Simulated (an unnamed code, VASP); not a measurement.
## MgO in VASP and in the unnamed code

```
CELL_PARAMETERS angstrom
3.02616 0.00000 0.00000
-1.51308 2.62073 0.00000
0.00000 0.00000 2.67968
ATOMIC_POSITIONS crystal
Mg 0.00000 0.00000 0.00000
O 0.33333 0.66667 0.50000
```

Change from the starting cell: strain +0.030 along x and y, +0.000 along z, atoms carried along.

Alike in both runs: task single point; functional LDA; k mesh 9 × 9 × 8; occupations gaussian, width 0.05 eV; no spin polarisation.

|  | VASP | unnamed code |
| --- | --- | --- |
| version | VASP 6.6.1 | unnamed code |
| potentials or method | VASP PAW LDA potentials, release 64 (Mg_sv, O), cutoff 600 eV | scalar-relativistic, plane waves, PAW |
| valence electrons in the cell | 16 | 16 |

The unnamed code gave:

```
gap on the k mesh at the Fermi level (eV) : 2.35
least direct gap on the mesh (eV)         : 2.69
```

Problem. Which values does VASP return?

Solution. gap on the k mesh at the Fermi level (eV): 2.37; least direct gap on the mesh (eV): 2.71.

LDA's correlation is that of Perdew and Zunger in VASP and of Perdew and Wang (1992) in the unnamed code.

Noted on VASP's run: the cutoff is short for stress, so the pressure is rough.

A closer look at the VASP input:

There is a fault in the input of the VASP run above. ENCUT = 600 eV leaves little margin over the default cutoff (ENMAX) of the Mg_sv potential. An incomplete basis shows most in the stress, where it acts as a false pressure (Pulay stress), and so also in a relaxed cell. The usual choice for stresses is about 1.3 times the largest ENMAX.

So the calculation was run again with this line in the INCAR, and nothing else changed:

```
ENCUT = 650
```

|  | first run | second run |
| --- | --- | --- |
| pressure (GPa) | -14.93 | -15.24 |
| gap on the k mesh (eV) | 2.37 | 2.37 |

With the change the pressure falls by 0.31 GPa. As far as this setting goes, the second run's values are the better ones. The other settings and the input cell are as before, and weren't tested.

Both runs used VASP 6.6.1, the later one in a build with local bug fixes that don't change this comparison.

The VASP run was launched with:

```sh
cat potpaw_LDA.64/Mg_sv/POTCAR potpaw_LDA.64/O/POTCAR > POTCAR
mpirun -np 1 vasp_std > vasp.out
```
